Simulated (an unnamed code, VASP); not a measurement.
# SiTe2: VASP beside the unnamed code

Wanted: the spread between two codes on one cell, functional and k mesh. The cell is taken from a series of runs on this material, whose earlier steps may have relaxed, scaled, displaced or heated it; both programs get it as it stands.

Method: plane waves, with VASP 6.6.1 beside it; PBEsol, in the unnamed code.

**1. Set-up**

The cell holds 3 atoms: 1 Si and 2 Te. Cell: a = 3.739 Å, b = 3.739 Å, c = 30.424 Å, α = 90.0°, β = 90.0°, γ = 120.0°. Vacuum lies along c.

Structure file:

```cif
data_structure
_symmetry_space_group_name_H-M 'P 1'
_symmetry_Int_Tables_number 1
_cell_length_a 3.7394
_cell_length_b 3.7394
_cell_length_c 30.4240
_cell_angle_alpha 90.000
_cell_angle_beta 90.000
_cell_angle_gamma 120.000
_cell_volume 368.43
loop_
_atom_site_label
_atom_site_type_symbol
_atom_site_fract_x
_atom_site_fract_y
_atom_site_fract_z
_atom_site_occupancy
Si1 Si 0.00000 0.00000 0.32869 1
Te2 Te 0.33333 0.66667 0.38181 1
Te3 Te 0.66667 0.33333 0.27556 1
```

**2. The unnamed code: zone-centre phonons, PBEsol**

The unnamed code runs on its default PAW (the set named soft_2) files.

Second derivatives magnify differences that forces hide, and they need a tight electronic threshold.

input.yaml

```yaml
crystal:
  lattice:
    - [3.7394202481, 0.0, 0.0]
    - [-1.869710124, 3.2384329303, 0.0]
    - [0.0, 0.0, 30.424]
  atoms:
    - { symbol: Si, position: [0.0, 0.0, 0.328687878] }
    - { symbol: Te, position: [0.3333333333, 0.6666666667, 0.381811638] }
    - { symbol: Te, position: [0.6666666667, 0.3333333333, 0.2755641179] }
  periodic: [true, true, false]
kpoints:
  mp_grid: { grid: [15, 15, 1] }
hamiltonian:
  xc: pbesol
scf:
  occupations: { method: methfessel_paxton, width: 0.15 }
output:
  eigenvalues: true
phonons:
  method: dfpt
```

The run is started by

```
$ dft run input.yaml --threads 8 --pin off --max-ram 14336MiB --backend cpu --events-out ev --progress --plain --runs-dir out
```

Numbers of over 12 decimals in the logs are rounded to 6 here.

Log:

```text
Warning: crystal.symmetry: narrowed to the stabiliser of the run's FFT grids — unitary ops 12 → 6. A phonons.method: dfpt run fills in the rows of the dynamical matrix that it does not solve by its symmetry operations, which is exact only for operations that map its FFT grids onto themselves: filled in by any other, the frequencies could depend on the order in which like atoms are typed, or, by more than the grids' own error, on where the crystal sits among the grids' points. Excluded: 6 operations. The run can therefore solve more perturbations, solve them on more k-points, or both, and cost more. [rest of the remark cut]
Engine: dft, aarch64-unknown-linux-gnu
Pseudopotentials: kind: paw
Pseudopotential: Si, paw, valence charge 4, recommended cutoff 420 eV (normal), Si.paw
Pseudopotential: Te, paw, valence charge 16, recommended cutoff 420 eV (normal), Te.paw
Functional definition: PBEsol
  exchange = pbesol_x
  correlation = pbesol_c
Crystal: 3 atoms, lattice volume = 368.430 Å³
Basis set: ecut = 420 eV, 7265 PW (Γ), exchange–correlation on 50×50×432 points (8 copies of the dense FFT grid, shifted against one another)
Bands: 22, of which v1, the nominal top of the filled ones, is band 18 counted from 1 (17 counted from 0)
Symmetry: 12 space group operations
k-points: 64 of 225 (irreducible under 2 space group operations, time reversal used)
Non-local potential: Si, projectors of the file, l = 0: 2, l = 1: 2, l = 2: 2
Non-local potential: Te, projectors of the file, l = 0: 2, l = 1: 2, l = 2: 2, l = 3: 2
PAW form: soft (Blöchl's): semilocal exchange-correlation on the pseudo side does not see the compensation charge
PAW frozen core: Si, regenerated for the run's functional, and the local potential with it (the file was generated under x = pbe(κ = 0.804, μ = 0.219515), c = pbe(β = 0.066725))
PAW frozen core: Te, regenerated for the run's functional, and the local potential with it (the file was generated under x = pbe(κ = 0.804, μ = 0.219515), c = pbe(β = 0.066725))
PAW one-centre angular grid: Si, 110 points (default); XC on 64 Gauss nodes
PAW one-centre angular grid: Te, 590 points (default); XC on 64 Gauss nodes
Initial density: superposition of atomic densities (neutral atoms: chi_scale 0, normalization atom), corrected by the library's trained network
Initial wavefunctions: pseudopotential atomic-orbital guess
Functional: x = pbesol(κ = 0.804, μ = 0.123457), c = pbesol(β = 0.046)
SCF iter   1: F=—  HF=-14424.393290 eV  |F-HF|=—  |Δ(HF+E_count)|=         —  Δρ=1.27e-3  dr2=1.01e-2  ethr=1.77e-3  ⟨swp⟩=14.2  Hψ=11213  notcnv=0
preconditioner: auto → LDOS  [metal: Δε(μ)=0.023 eV  Ē_g=8.521 eV  σ=0.150 eV  W_gap=0.13  n_scr=16 (ndim 8)  ℏωp=7.7 eV  f_vac=0.752  D(μ)=1.59/eV (n_scr^D=8)  β→1.0]
SCF iter   2: F=—  HF=-14424.391418 eV  |F-HF|=—  |Δ(HF+E_count)|=   1.87e-3  S|Δr|=    0.00e0  Δρ=4.36e-4  dr2=1.33e-3  ethr=2.80e-5  ⟨swp⟩=3.4  Hψ=3836  notcnv=0
SCF iter   3: F=—  HF=-14424.391226 eV  |F-HF|=—  |Δ(HF+E_count)|=   1.92e-4  S|Δr|=    0.00e0  Δρ=2.05e-4  dr2=2.67e-4  ethr=3.69e-6  ⟨swp⟩=2.9  Hψ=2985  notcnv=0
SCF iter   4: F=—  HF=-14424.391167 eV  |F-HF|=—  |Δ(HF+E_count)|=   5.81e-5  S|Δr|=    0.00e0  Δρ=6.31e-5  dr2=1.57e-5  ethr=7.41e-7  ⟨swp⟩=3.0  Hψ=3078  notcnv=0
SCF iter   5: F=—  HF=-14424.391162 eV  |F-HF|=—  |Δ(HF+E_count)|=   5.38e-6  S|Δr|=    0.00e0  Δρ=1.27e-5  dr2=1.48e-6  ethr=4.36e-8  ⟨swp⟩=3.0  Hψ=3110  notcnv=0
SCF iter   6: F=—  HF=-14424.391198 eV  |F-HF|=—  |Δ(HF+E_count)|=   3.58e-5  S|Δr|=    0.00e0  Δρ=4.05e-6  dr2=1.05e-7  ethr=4.10e-9  ⟨swp⟩=3.6  Hψ=2752  notcnv=0
SCF iter   7: F=—  HF=-14424.391198 eV  |F-HF|=—  |Δ(HF+E_count)|=   4.59e-8  S|Δr|=    0.00e0  Δρ=5.74e-7  dr2=2.79e-9  ethr=2.91e-10  ⟨swp⟩=3.1  Hψ=2615  notcnv=0
SCF iter   8: F=—  HF=-14424.391198 eV  |F-HF|=—  |Δ(HF+E_count)|=   1.15e-8  S|Δr|=    0.00e0  Δρ=1.29e-7  dr2=5.59e-11  ethr=7.76e-12  ⟨swp⟩=3.2  Hψ=2973  notcnv=0
SCF iter   9: F=-14424.391198 eV  HF=-14424.391198 eV  |F-HF|=7.28e-11  |Δ(HF+E_count)|=   1.22e-9  S|Δr|=    0.00e0  Δρ=1.52e-8  dr2=9.13e-13  ethr=1.00e-12  ⟨swp⟩=15.4  Hψ=11427  notcnv=0
SCF 1 converged in 9 iterations: F = -14424.391198 eV  dr2 = 9.13e-13
  greatest PAW one-centre occupation: 0.998 electrons in one spin orbital (limit 2), on the Te atom at site 2 (counted from 0), in its partial waves of l = 2
DFPT response loops at Γ: preconditioner auto → none (partly filled bands, converged f_vac=0.751); β = 0.50; Broyden in place of MSR1
SCF converged after 9 iterations
Stability not checked: this state was not tested for a lower state beside it, because cold or Methfessel-Paxton smearing, or corrected tetrahedra, fill the levels in a way that the test cannot read (fill_not_monotonic; see scf.lower_state_search)
Free energy (F): -14424.391198 eV
Harris-Foulkes:  -14424.391198 eV  (|F-HF|=7.28e-11)
Internal energy: -14424.390348 eV  (E = F + TS)
E sigma→0 (E₀):  -14424.390985 eV
Entropy (-TS):   -0.000850 eV (-0.283 meV/atom)
Fermi energy:    -4.869084 eV
Step filling:    the computed levels leave a gap of 0.0000 eV = 0.0 smearing widths at the electron count; against every level under it full and every level over it empty, smearing changes F+E_penalty+E_count by -1.841 meV and its σ→0 estimate by -1.629 meV
--- Per-component energies (eV) ---
  E_band       = -991.347888
  E_kinetic    = 403.676592
  E_local      = -58246.192931  (includes V_loc(G=0)·N_el)
  E_nonlocal   = -590.866649
  E_hartree    = 29230.509686
  E_xc         = -302.051621
  E_vxc        = -255.983470  (∫ρ·V_xc dr)
  E_paw        = -9668.161402  (= ΣΔE_a)
  E_vpaw       = -763.000517  (= ΣTr[D̂ρ^β])
  E_aug_tail   = -0.000363  (compensation charges beyond the density's cutoff)
  E_ewald      = 24747.915149
  E_core_change = 0.781191  (= ΣΔE_core)
  E_smearing   = -0.000850  (= −TS)
  E_closure    = -0.000000  (closes the sum)
  Σ components = -14424.391198   (vs F -14424.391198, Δ=0.00e0)
--- Band table (eV; the first three rows and the last of 64) ---
  k-point 0: bands = [... 14 lower, -5.3608, -5.3608, -4.7756, -4.7756, -3.3433, -1.6588, -1.4920, -1.4920]
  k-point 1: bands = [... 14 lower, -6.0567, -5.6391, -5.0926, -4.6349, -2.9258, -1.7240 (-1.7240°), -1.4215, -1.2243]
  k-point 2: bands = [... 14 lower, -6.7505, -6.1117, -5.8767, -4.5643, -2.8157, -1.7505, -1.1876, -0.5992]
  k-point 63: bands = [... 14 lower, -8.8260, -7.9633, -6.9457, -5.7504, -3.6777, -1.8116, -0.3733, 0.2343]
  ° read free of the cell's end (the report's vacuum.weakly_bound_levels)
--- Phonons (Γ-DFPT): 6 representative perturbations + reference, on 64 of 225 k-points (Σ response iterations 22) ---
  ASR residual: 4.286e-5 → 0.000e0 eV/Å²; symmetrization residual: 4.779e-6 eV/Å²
  The last average, over the group as it would stand without the narrowing to the FFT grids, took up to 6.594e-7 eV/Å² of the zone centre's force constants
  ASR residual per site (eV/Å²): 8.19e-6 4.29e-5 4.21e-5
  Γ frequencies (cm⁻¹): 0.00 0.00 0.00 81.99 81.99 147.70 205.73 205.73 304.09
  non-analytic LO–TO correction: not included (Born effective charges unavailable; polar crystals: no LO–TO splitting at Γ)
```

Elapsed: 47 s, on 8 threads of Arm Neoverse V2, shared host; peak memory 2.2 GiB.

[end of part 1 of 2]

[Lines on the potential files, build, host, timing and source positions are cut from VASP's logs without a mark.]

[Logs are printed without paths, hosts, clocks, repeated set-up lines and the standing remarks that a program may print on its own settings, such as how far it seeks lower states.]

[Hosts, paths, dates, database ids (printed as entryN), source tags and the programs' standing remarks are cut or masked in the printed files.]

[VASP runs that did not converge can be left out without a line of their own.]
